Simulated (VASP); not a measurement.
# Band-edge properties of BaTe, part 2 of 2

The runs below take BaTe at its given cell and follow the band edges through several levels. The start is a computed cell from the Materials Project.

VASP 6.6.1, plane waves and PAW; the level of theory is named at each step.

So far, least gap on mesh and path (eV): step 3 (bands on a dense mesh, LDA) 0.667; step 5 (bands with spin-orbit coupling, LDA, spin-orbit coupling) 0.624; step 8 (bands on the mesh of the strain series, LDA) 0.661.

### 10. Bands of the strained cell, strain hydrostatic -0.5 %

The gap is read at the strained, relaxed geometry.

The input, INCAR:

```
SYSTEM = BaTe
PREC = Accurate
ENCUT = 400
EDIFF = 1E-06
NELM = 100
ISMEAR = 0
SIGMA = 0.02
LREAL = .FALSE.
ALGO = Normal
GGA = CA
NBANDS = 20
LORBIT = 11
LWAVE = .FALSE.
LCHARG = .FALSE.
KPAR = 4
ISIF = 2
```

The input, POSCAR:

```
BaTe
1.0
    4.2411536700      0.0000000000      0.0000000000
    0.0000000000      4.2411536700      0.0000000000
    0.0000000000      0.0000000000      4.2411536700
Ba Te
1 1
Direct
    0.0000000000      0.0000000000      0.0000000000
    0.5000000000      0.5000000000      0.5000000000
```

The input, KPOINTS:

```
Automatic mesh
0
Gamma
6 6 6
0 0 0
```

The input, KPOINTS_OPT:

```
Line mode
16
Line-mode
Reciprocal
  0.00000000   0.00000000   0.00000000 GAMMA
  0.00000000   0.50000000   0.00000000 X

  0.00000000   0.50000000   0.00000000 X
  0.50000000   0.50000000   0.00000000 M

  0.50000000   0.50000000   0.00000000 M
  0.00000000   0.00000000   0.00000000 GAMMA

  0.00000000   0.00000000   0.00000000 GAMMA
  0.50000000   0.50000000   0.50000000 R

  0.50000000   0.50000000   0.50000000 R
  0.00000000   0.50000000   0.00000000 X

  0.50000000   0.50000000   0.00000000 M
  0.50000000   0.50000000   0.50000000 R
```

The projector-augmented-wave data sets are Ba_sv and Te (LDA family, release 64).

Launch:

```bash
$ mpirun -np 4 vasp_std
```

The job ended after 24 s (4 MPI ranks of Intel Xeon Platinum 8488C (Sapphire Rapids), shared host; peak memory 0.64 GiB).

This step gave:

```yaml
bands: 20
fermi_energy: 3.916 eV
pressure: -2.437 GPa
least_gap_on_mesh_and_path: 0.6257 eV
least_direct_gap_on_mesh_and_path: 0.8233 eV
```

Electronic bands along the path, in eV, zero at the valence-band top; v1 is the highest filled band, c1 the lowest empty one:

| point | v3 | v2 | v1 | c1 | c2 | c3 | c4 |
| --- | --- | --- | --- | --- | --- | --- | --- |
| Γ | -0.38 | -0.38 | -0.38 | 0.63 | 0.63 | 2.22 | 4.52 |
| 0.47 of the way | -2.21 | -0.62 | -0.62 | 0.91 | 2.07 | 3.92 | 4.69 |
| X | -3.48 | -0.90 | -0.90 | 1.41 | 4.79 | 4.88 | 4.90 |
| 0.53 of the way | -2.79 | -1.65 | -0.49 | 1.54 | 3.15 | 3.49 | 3.96 |
| M | -2.06 | -2.06 | 0.00 | 0.82 | 2.44 | 2.85 | 2.85 |
| 0.47 of the way | -2.41 | -1.64 | -0.56 | 1.67 | 2.96 | 3.42 | 3.45 |
| Γ | -0.38 | -0.38 | -0.38 | 0.63 | 0.63 | 2.22 | 4.52 |
| 0.47 of the way | -1.82 | -1.75 | -1.75 | 2.47 | 2.47 | 3.62 | 4.65 |
| R | -2.97 | -2.97 | -2.97 | 4.70 | 4.70 | 4.70 | 6.30 |
| 0.47 of the way | -2.64 | -2.26 | -1.37 | 2.43 | 2.67 | 3.06 | 5.61 |
| X | -3.48 | -0.90 | -0.90 | 1.41 | 4.79 | 4.88 | 4.90 |
| jump to M | -2.06 | -2.06 | 0.00 | 0.82 | 2.44 | 2.85 | 2.85 |
| 0.47 of the way | -2.51 | -2.51 | -1.75 | 2.01 | 3.52 | 3.52 | 4.63 |
| R | -2.97 | -2.97 | -2.97 | 4.70 | 4.70 | 4.70 | 6.30 |

Of the projections kept (Ba, Te), the largest for each band there; the rest of the weight can lie on other orbitals:

```
point       v3       v2       v1       c1       c2       c3       c4
    Γ  Te 0.95  Te 0.95  Te 0.95  Ba 0.95  Ba 0.95  Ba 0.50  Ba 0.96
    X  Te 0.78  Te 0.80  Te 0.80  Ba 1.00  Te 1.00  Ba 0.76  Te 0.55
    M  Te 0.85  Te 0.85  Te 1.00  Ba 0.93  Ba 0.76  Ba 0.93  Ba 0.93
    Γ  Te 0.95  Te 0.95  Te 0.95  Ba 0.95  Ba 0.95  Ba 0.50  Ba 0.96
    R  Te 0.75  Te 0.75  Te 0.75  Ba 0.66  Ba 0.66  Ba 0.66  Ba 0.69
    X  Te 0.78  Te 0.80  Te 0.80  Ba 1.00  Te 1.00  Ba 0.76  Te 0.55
```

For the least gap on mesh and path, step 8 gave 0.661 eV; this run, with strain hydrostatic -0.5 %, gives 0.626 eV.

### 11. Strained cell, atoms relaxed, strain hydrostatic 0.5 %

INCAR: that of step 10 with these lines changed.

```diff
@@ -10,3 +10,3 @@
 GGA = CA
-NBANDS = 20
+NBANDS = 14
 LORBIT = 11
@@ -15,2 +15,5 @@
 KPAR = 4
+IBRION = 2
+NSW = 30
 ISIF = 2
+EDIFFG = -0.003
```

The input, POSCAR:

```
BaTe
1.0
    4.2837783300      0.0000000000      0.0000000000
    0.0000000000      4.2837783300      0.0000000000
    0.0000000000      0.0000000000      4.2837783300
Ba Te
1 1
Direct
    0.0000000000      0.0000000000      0.0000000000
    0.5000000000      0.5000000000      0.5000000000
```

KPOINTS is that of step 10.

Launch:

```bash
$ mpirun -np 4 vasp_std
```

Wall time 5.4 s (4 MPI ranks); peak memory 0.56 GiB; 19 s of CPU time.

The forces vanish from the start, and no atom moves.

### 12. Bands of the strained cell, strain hydrostatic 0.5 %

INCAR: that of step 11 with these lines changed.

```diff
@@ -10,3 +10,3 @@
 GGA = CA
-NBANDS = 14
+NBANDS = 20
 LORBIT = 11
@@ -15,5 +15,2 @@
 KPAR = 4
-IBRION = 2
-NSW = 30
 ISIF = 2
-EDIFFG = -0.003
```

POSCAR is that of step 11.

KPOINTS is that of step 11.

KPOINTS_OPT is that of step 10.

Launch:

```bash
$ mpirun -np 4 vasp_std
```

Elapsed: 19 s, on 4 MPI ranks; peak memory 0.64 GiB.

Electronic bands along the path, in eV, zero at the valence-band top; v1 is the highest filled band, c1 the lowest empty one:

```
          point     v3     v2     v1    c1    c2    c3    c4
              Γ  -0.38  -0.38  -0.38  0.70  0.70  2.06  4.45
0.53 of the way  -2.41  -0.65  -0.65  1.05  2.39  4.04  4.65
              X  -3.37  -0.86  -0.86  1.45  4.75  4.76  4.83
0.47 of the way  -2.85  -1.48  -0.55  1.62  3.27  3.64  4.15
              M  -2.01  -2.01   0.00  0.85  2.40  2.85  2.85
0.53 of the way  -2.20  -1.47  -0.56  1.60  2.93  2.95  3.59
              Γ  -0.38  -0.38  -0.38  0.70  0.70  2.06  4.45
0.47 of the way  -1.78  -1.69  -1.69  2.47  2.47  3.56  4.56
              R  -2.85  -2.85  -2.85  4.60  4.60  4.60  6.11
0.47 of the way  -2.56  -2.16  -1.34  2.42  2.65  3.02  5.47
              X  -3.37  -0.86  -0.86  1.45  4.75  4.76  4.83
      jump to M  -2.01  -2.01   0.00  0.85  2.40  2.85  2.85
0.47 of the way  -2.42  -2.42  -1.67  1.99  3.47  3.47  4.50
              R  -2.85  -2.85  -2.85  4.60  4.60  4.60  6.11
```

Of the projections kept (Ba, Te), the largest for each band there; the rest of the weight can lie on other orbitals:

```
point       v3       v2       v1       c1       c2       c3       c4
    Γ  Te 0.95  Te 0.95  Te 0.95  Ba 0.95  Ba 0.95  Ba 0.50  Ba 0.96
    X  Te 0.79  Te 0.81  Te 0.81  Ba 1.00  Te 0.55  Ba 0.76  Te 1.00
    M  Te 0.86  Te 0.86  Te 1.00  Ba 0.93  Ba 0.77  Ba 0.93  Ba 0.93
    Γ  Te 0.95  Te 0.95  Te 0.95  Ba 0.95  Ba 0.95  Ba 0.50  Ba 0.96
    R  Te 0.76  Te 0.76  Te 0.76  Ba 0.67  Ba 0.67  Ba 0.67  Ba 0.69
    X  Te 0.79  Te 0.81  Te 0.81  Ba 1.00  Te 0.55  Ba 0.76  Te 1.00
```

For the least gap on mesh and path, step 8 gave 0.661 eV; this run, with strain hydrostatic 0.5 %, gives 0.695 eV.

### 13. Strained cell, atoms relaxed, strain along x -0.5 %

INCAR: that of step 12 with these lines changed.

```diff
@@ -10,3 +10,3 @@
 GGA = CA
-NBANDS = 20
+NBANDS = 14
 LORBIT = 11
@@ -15,2 +15,5 @@
 KPAR = 4
+IBRION = 2
+NSW = 30
 ISIF = 2
+EDIFFG = -0.003
```

The input, POSCAR:

```
BaTe
1.0
    4.2411536700      0.0000000000      0.0000000000
    0.0000000000      4.2624660000      0.0000000000
    0.0000000000      0.0000000000      4.2624660000
Ba Te
1 1
Direct
    0.0000000000      0.0000000000      0.0000000000
    0.5000000000      0.5000000000      0.5000000000
```

KPOINTS is that of step 12.

Launch:

```bash
$ mpirun -np 4 vasp_std
```

It took 9.8 s on 4 MPI ranks; peak memory 0.61 GiB.

The run keeps the 16 symmetry operations of its start, so it cannot find a distortion of lower symmetry.

The forces vanish from the start, and no atom moves.

### 14. Bands of the strained cell, strain along x -0.5 %

INCAR: that of step 13 with these lines changed.

```diff
@@ -10,3 +10,3 @@
 GGA = CA
-NBANDS = 14
+NBANDS = 20
 LORBIT = 11
@@ -15,5 +15,2 @@
 KPAR = 4
-IBRION = 2
-NSW = 30
 ISIF = 2
-EDIFFG = -0.003
```

POSCAR is that of step 13.

KPOINTS is that of step 13.

The input, KPOINTS_OPT:

```
Line mode
16
Line-mode
Reciprocal
  0.00000000   0.00000000   0.00000000 GAMMA
  0.00000000   0.00000000   0.50000000 X

  0.00000000   0.00000000   0.50000000 X
  0.00000000   0.50000000   0.50000000 M

  0.00000000   0.50000000   0.50000000 M
  0.00000000   0.00000000   0.00000000 GAMMA

  0.00000000   0.00000000   0.00000000 GAMMA
  0.50000000   0.00000000   0.00000000 Z

  0.50000000   0.00000000   0.00000000 Z
  0.50000000   0.00000000   0.50000000 R

  0.50000000   0.00000000   0.50000000 R
  0.50000000   0.50000000   0.50000000 A

  0.50000000   0.50000000   0.50000000 A
  0.50000000   0.00000000   0.00000000 Z

  0.00000000   0.00000000   0.50000000 X
  0.50000000   0.00000000   0.50000000 R

  0.00000000   0.50000000   0.50000000 M
  0.50000000   0.50000000   0.50000000 A
```

Launch:

```bash
$ mpirun -np 4 vasp_std
```

The job ended after 37 s (4 MPI ranks; peak memory 0.75 GiB; 2.4 min of CPU time).

Electronic bands along the path, in eV, zero at the valence-band top; v1 is the highest filled band, c1 the lowest empty one:

| point | v3 | v2 | v1 | c1 | c2 | c3 | c4 |
| --- | --- | --- | --- | --- | --- | --- | --- |
| Γ | -0.42 | -0.42 | -0.37 | 0.62 | 0.63 | 2.14 | 4.45 |
| 0.53 of the way | -2.49 | -0.71 | -0.66 | 0.98 | 2.37 | 4.12 | 4.68 |
| X | -3.47 | -0.94 | -0.88 | 1.39 | 4.77 | 4.79 | 4.84 |
| 0.47 of the way | -2.93 | -1.55 | -0.57 | 1.56 | 3.33 | 3.66 | 4.19 |
| M | -2.07 | -2.07 | 0.00 | 0.79 | 2.44 | 2.85 | 2.85 |
| 0.47 of the way | -2.41 | -1.66 | -0.55 | 1.63 | 2.93 | 3.38 | 3.44 |
| Γ | -0.42 | -0.42 | -0.37 | 0.62 | 0.63 | 2.14 | 4.45 |
| 0.53 of the way | -2.47 | -0.70 | -0.70 | 0.99 | 2.38 | 4.14 | 4.66 |
| Z | -3.46 | -0.93 | -0.93 | 1.41 | 4.77 | 4.83 | 4.85 |
| 0.47 of the way | -2.93 | -1.54 | -0.61 | 1.59 | 3.28 | 3.63 | 4.15 |
| R | -2.08 | -2.06 | -0.04 | 0.81 | 2.39 | 2.80 | 2.82 |
| 0.53 of the way | -2.60 | -2.59 | -2.01 | 2.31 | 3.64 | 3.65 | 4.91 |
| A | -2.96 | -2.96 | -2.96 | 4.63 | 4.63 | 4.65 | 6.21 |
| 0.47 of the way | -2.64 | -2.25 | -1.39 | 2.40 | 2.64 | 3.00 | 5.55 |
| Z | -3.46 | -0.93 | -0.93 | 1.41 | 4.77 | 4.83 | 4.85 |
| jump to X | -3.47 | -0.94 | -0.88 | 1.39 | 4.77 | 4.79 | 4.84 |
| 0.47 of the way | -2.93 | -1.53 | -0.61 | 1.59 | 3.29 | 3.62 | 4.18 |
| R | -2.08 | -2.06 | -0.04 | 0.81 | 2.39 | 2.80 | 2.82 |
| jump to M | -2.07 | -2.07 | 0.00 | 0.79 | 2.44 | 2.85 | 2.85 |
| 0.53 of the way | -2.60 | -2.60 | -2.00 | 2.31 | 3.66 | 3.66 | 4.96 |
| A | -2.96 | -2.96 | -2.96 | 4.63 | 4.63 | 4.65 | 6.21 |

Of the projections kept (Ba, Te), the largest for each band there; the rest of the weight can lie on other orbitals:

```csv
point,v3,v2,v1,c1,c2,c3,c4
Γ,Te 0.95,Te 0.95,Te 0.95,Ba 0.95,Ba 0.95,Ba 0.50,Ba 0.96
X,Te 0.78,Te 0.80,Te 0.81,Ba 1.00,Te 0.85,Ba 0.76,Te 0.59
M,Te 0.85,Te 0.85,Te 1.00,Ba 0.93,Ba 0.76,Ba 0.93,Ba 0.93
Γ,Te 0.95,Te 0.95,Te 0.95,Ba 0.95,Ba 0.95,Ba 0.50,Ba 0.96
Z,Te 0.79,Te 0.80,Te 0.80,Ba 1.00,Te 1.00,Te 0.55,Ba 0.76
R,Te 0.85,Te 0.85,Te 1.00,Ba 0.93,Ba 0.76,Ba 0.93,Ba 0.93
```

Between step 8 and this run (strain along x -0.5 %) the value for the least gap on mesh and path moves from 0.661 eV to 0.622 eV.

### 15. Strained cell, atoms relaxed, strain along x 0.5 %

INCAR: that of step 14 with these lines changed.

```diff
@@ -10,3 +10,3 @@
 GGA = CA
-NBANDS = 20
+NBANDS = 14
 LORBIT = 11
@@ -15,2 +15,5 @@
 KPAR = 4
+IBRION = 2
+NSW = 30
 ISIF = 2
+EDIFFG = -0.003
```

POSCAR: that of step 14 with these lines changed.

```diff
@@ -2,3 +2,3 @@
 1.0
-    4.2411536700      0.0000000000      0.0000000000
+    4.2837783300      0.0000000000      0.0000000000
     0.0000000000      4.2624660000      0.0000000000
```

KPOINTS is that of step 14.

Launch:

```bash
$ mpirun -np 4 vasp_std
```

Wall time 11 s (4 MPI ranks); peak memory 0.62 GiB; 43 s of CPU time.

The forces vanish from the start, and no atom moves.

### 16. Bands of the strained cell, strain along x 0.5 %

INCAR: that of step 15 with these lines changed.

```diff
@@ -10,3 +10,3 @@
 GGA = CA
-NBANDS = 14
+NBANDS = 20
 LORBIT = 11
@@ -15,5 +15,2 @@
 KPAR = 4
-IBRION = 2
-NSW = 30
 ISIF = 2
-EDIFFG = -0.003
```

POSCAR is that of step 15.

KPOINTS is that of step 15.

KPOINTS_OPT is that of step 14.

Launch:

```bash
$ mpirun -np 4 vasp_std
```

Elapsed: 36 s, on 4 MPI ranks; peak memory 0.74 GiB.

The run ends at a pressure of -2.97 GPa.

### 17. Deformation of the gap

This step: gap under strain, LDA; plane waves and PAW (VASP 6.6.1).

The slopes are differences of the gaps above.

No new run; the numbers come from the runs before.

Linear strain along the axis, or along all three; slopes differ where strain splits an edge or moves it to another point. Gap under strain:

```csv
strain,gap at -0.5 % (eV),gap unstrained (eV),gap at +0.5 % (eV),slope under compression (eV per unit strain),slope under tension (eV per unit strain)
hydrostatic,0.6257,0.6611,0.6951,7.08,6.8
along x,0.6224,0.6611,0.658,7.74,-0.62
```

### 18. Orbitals for bands with HSE06

This step: PBE; plane waves and PAW (Ba_sv, Te) (VASP 6.6.1).

The hybrid starts from PBE orbitals, which saves many expensive cycles.

The input, INCAR:

```
SYSTEM = BaTe
PREC = Accurate
ENCUT = 400
EDIFF = 1E-05
NELM = 100
ISMEAR = 0
SIGMA = 0.02
LREAL = .FALSE.
ALGO = Normal
GGA = PE
NBANDS = 14
LORBIT = 11
LWAVE = .TRUE.
LCHARG = .FALSE.
KPAR = 4
```

POSCAR: that of step 16 with these lines changed.

```diff
@@ -2,3 +2,3 @@
 1.0
-    4.2837783300      0.0000000000      0.0000000000
+    4.2624660000      0.0000000000      0.0000000000
     0.0000000000      4.2624660000      0.0000000000
```

The input, KPOINTS:

```
Automatic mesh
0
Gamma
4 4 4
0 0 0
```

Launch:

```bash
$ mpirun -np 4 vasp_std
```

Run time: 4.8 s. Hardware: 4 MPI ranks; peak memory 0.59 GiB.

The PAW data sets were made with LDA, a small mismatch for this functional.

A gap read on the k-mesh alone can miss the band edges.

Numbers from this step:

```
SCF cycles                     : 11
bands                          : 14
irreducible k-points           : 10
symmetry operations            : 48
free energy (TOTEN)            : -8.225 eV
Fermi energy                   : 4.056 eV
pressure                       : 0.1152 GPa
valence top at k               : 0.5, 0.5, 0
least direct gap at k          : 0.5, 0.5, 0
gap on the k-mesh              : 0.7786 eV
least direct gap on the k-mesh : 0.9723 eV
```

At this level the gap is 0.78 eV on the k-mesh of the self-consistent run, which can miss the band edges.

### 19. Bands with HSE06

This step: HSE06; plane waves and PAW (Ba_sv, Te) (VASP 6.6.1).

A quarter of screened exact exchange corrects much of the semilocal gap error; its cost forces a coarser mesh.

The input, INCAR:

```
SYSTEM = BaTe
PREC = Accurate
ENCUT = 400
EDIFF = 1E-06
NELM = 100
ISMEAR = 0
SIGMA = 0.02
LREAL = .FALSE.
ALGO = Normal
LHFCALC = .TRUE.
AEXX = 0.25
GGA = PE
HFSCREEN = 0.2
LASPH = .TRUE.
NBANDS = 14
PRECFOCK = Fast
LORBIT = 11
LWAVE = .FALSE.
LCHARG = .FALSE.
KPAR = 4
ISIF = 2
```

POSCAR is that of step 18.

KPOINTS is that of step 18.

The input, KPOINTS_OPT:

```
Line mode
8
Line-mode
Reciprocal
  0.00000000   0.00000000   0.00000000 GAMMA
  0.00000000   0.50000000   0.00000000 X

  0.00000000   0.50000000   0.00000000 X
  0.50000000   0.50000000   0.00000000 M

  0.50000000   0.50000000   0.00000000 M
  0.00000000   0.00000000   0.00000000 GAMMA

  0.00000000   0.00000000   0.00000000 GAMMA
  0.50000000   0.50000000   0.50000000 R

  0.50000000   0.50000000   0.50000000 R
  0.00000000   0.50000000   0.00000000 X

  0.50000000   0.50000000   0.00000000 M
  0.50000000   0.50000000   0.50000000 R
```

The WAVECAR or CHGCAR of an earlier step is read.

Launch:

```bash
$ mpirun -np 4 vasp_std
```

Wall time 3.8 min (4 MPI ranks); peak memory 1.1 GiB; 15 min of CPU time.

The k-mesh is coarse for exact exchange; levels may shift by about 0.1 eV on a finer one.

Numbers from this step:

* SCF cycles: 9
* free energy (TOTEN): -9.431 eV
* Fermi energy: 3.549 eV
* pressure: -0.4955 GPa
* least gap on mesh and path: 1.496 eV
* least direct gap on mesh and path: 1.684 eV

Electronic bands along the path, in eV, zero at the valence-band top; v1 is the highest filled band, c1 the lowest empty one:

```csv
point,v3,v2,v1,c1,c2,c3,c4
Γ,-0.43,-0.43,-0.43,1.50,1.50,3.06,5.48
0.43 of the way,-2.10,-0.61,-0.61,1.78,2.78,4.59,5.65
X,-3.67,-0.91,-0.91,2.42,5.58,5.69,5.92
0.43 of the way,-3.19,-1.55,-0.62,2.57,4.31,4.72,5.29
M,-2.27,-2.27,0.00,1.68,3.28,3.72,3.72
0.57 of the way,-2.23,-1.51,-0.60,2.41,3.63,3.94,4.63
Γ,-0.43,-0.43,-0.43,1.50,1.50,3.06,5.48
0.43 of the way,-1.89,-1.70,-1.70,3.29,3.29,4.74,5.42
R,-3.14,-3.14,-3.14,5.49,5.49,5.49,7.34
0.43 of the way,-2.82,-2.47,-1.66,3.32,3.77,4.02,6.75
X,-3.67,-0.91,-0.91,2.42,5.58,5.69,5.92
jump to M,-2.27,-2.27,0.00,1.68,3.28,3.72,3.72
0.57 of the way,-2.83,-2.83,-2.24,3.41,4.62,4.62,6.14
R,-3.14,-3.14,-3.14,5.49,5.49,5.49,7.34
```

Of the projections kept (Ba, Te), the largest for each band there; the rest of the weight can lie on other orbitals:

```csv
point,v3,v2,v1,c1,c2,c3,c4
Γ,Te 0.95,Te 0.95,Te 0.95,Ba 0.94,Ba 0.94,Te 0.52,Ba 0.95
X,Te 0.82,Te 0.84,Te 0.84,Ba 1.00,Te 1.00,Te 0.58,Ba 0.77
M,Te 0.86,Te 0.86,Te 1.00,Ba 0.92,Ba 0.75,Ba 0.92,Ba 0.92
Γ,Te 0.95,Te 0.95,Te 0.95,Ba 0.94,Ba 0.94,Te 0.52,Ba 0.95
R,Te 0.79,Te 0.79,Te 0.79,Ba 0.64,Ba 0.64,Ba 0.64,Ba 0.70
X,Te 0.82,Te 0.84,Te 0.84,Ba 1.00,Te 1.00,Te 0.58,Ba 0.77
```

At this level the gap is 1.50 eV.

### 20. Outcome

| Property | Result |
| --- | --- |
| gap, LDA | 0.667 eV |
| gap with spin-orbit coupling | 0.624 eV |
| gap, HSE06 without spin-orbit coupling | 1.50 eV |
| electron masses, over edge bands and x, y, z, with spin-orbit coupling | 0.13 to 1.5 electron masses |
| hole masses, over edge bands and x, y, z, with spin-orbit coupling | 0.12 to 0.58 electron masses |
| mean electronic dielectric constant | 8.94 |

In words: In this Pm-3m structure, which need not be the stable phase, the LDA gap is 0.67 eV and indirect; the smallest direct gap is 0.84 eV. Spin-orbit coupling changes the gap by -0.04 eV. HSE06, on a coarser mesh, gives 1.50 eV, 0.83 eV more. The two step lengths give masses within 4 % of each other, so the edges are near parabolic along x, y and z; other directions were not tested. Stretching all axes by 0.5 % moves the gap by +34 meV. Where a small direct gap sets a mass, a semilocal functional that makes the gap too small makes the mass too light; phonons, excitons and temperature are left out.

### A fault in the set-up: too coarse a k mesh for the dielectric tensor

The run discussed here is shown in an earlier part, not in this one.

The dielectric tensor of the phonon run of BaTe at LDA comes from a 10×10×10 mesh. It converges far more slowly with the k mesh than the energy does, because the transitions with the least energy weigh most and often lie in a small part of the zone. VASP doesn't warn of that, so only denser meshes can show it.

The rerun has a denser mesh (without the modes, to save time). Changes to INCAR:

```diff
-IBRION = 8
```

KPOINTS:

```
Automatic mesh
0
Gamma
20 20 20
0 0 0
```

The runs of the test:

| run | k mesh | ε∞ xx | wall time |
| --- | --- | --- | --- |
| first run | 10×10×10 | 8.942 | 4.4 min |
| the same again | 10×10×10 | 8.942 | 2.2 min |
| test | 15×15×15 | 8.666 | 3.3 min |
| rerun | 20×20×20 | 8.618 | 8.9 min |

The last step of the series changes these results by at most 0.049 in ε∞, which is about how well the rerun is converged in this setting. The first run was on 4 MPI ranks of Intel Xeon Platinum 8488C (Sapphire Rapids), shared host. The new runs used another build of VASP 6.6.1, on 4 MPI ranks of AMD EPYC (Zen 3) in a virtual machine, shared host.

ε∞ xx goes from 8.942 to 8.618 (-3.6 %). These values supersede the first ones. Other numbers and conclusions above still rest on the first settings, and may be off too.

[Lines on the potential files, build, host, timing and source positions are cut from VASP's logs without a mark.]

[Logs are printed without paths, hosts, clocks, repeated set-up lines and the standing remarks that a program may print on its own settings, such as how far it seeks lower states.]

[Hosts, paths, dates, database ids (printed as entryN), source tags and the programs' standing remarks are cut or masked in the printed files.]

[In band tables of VASP the shares of atoms and orbitals are scaled to a sum of 1 inside the atoms' spheres.]
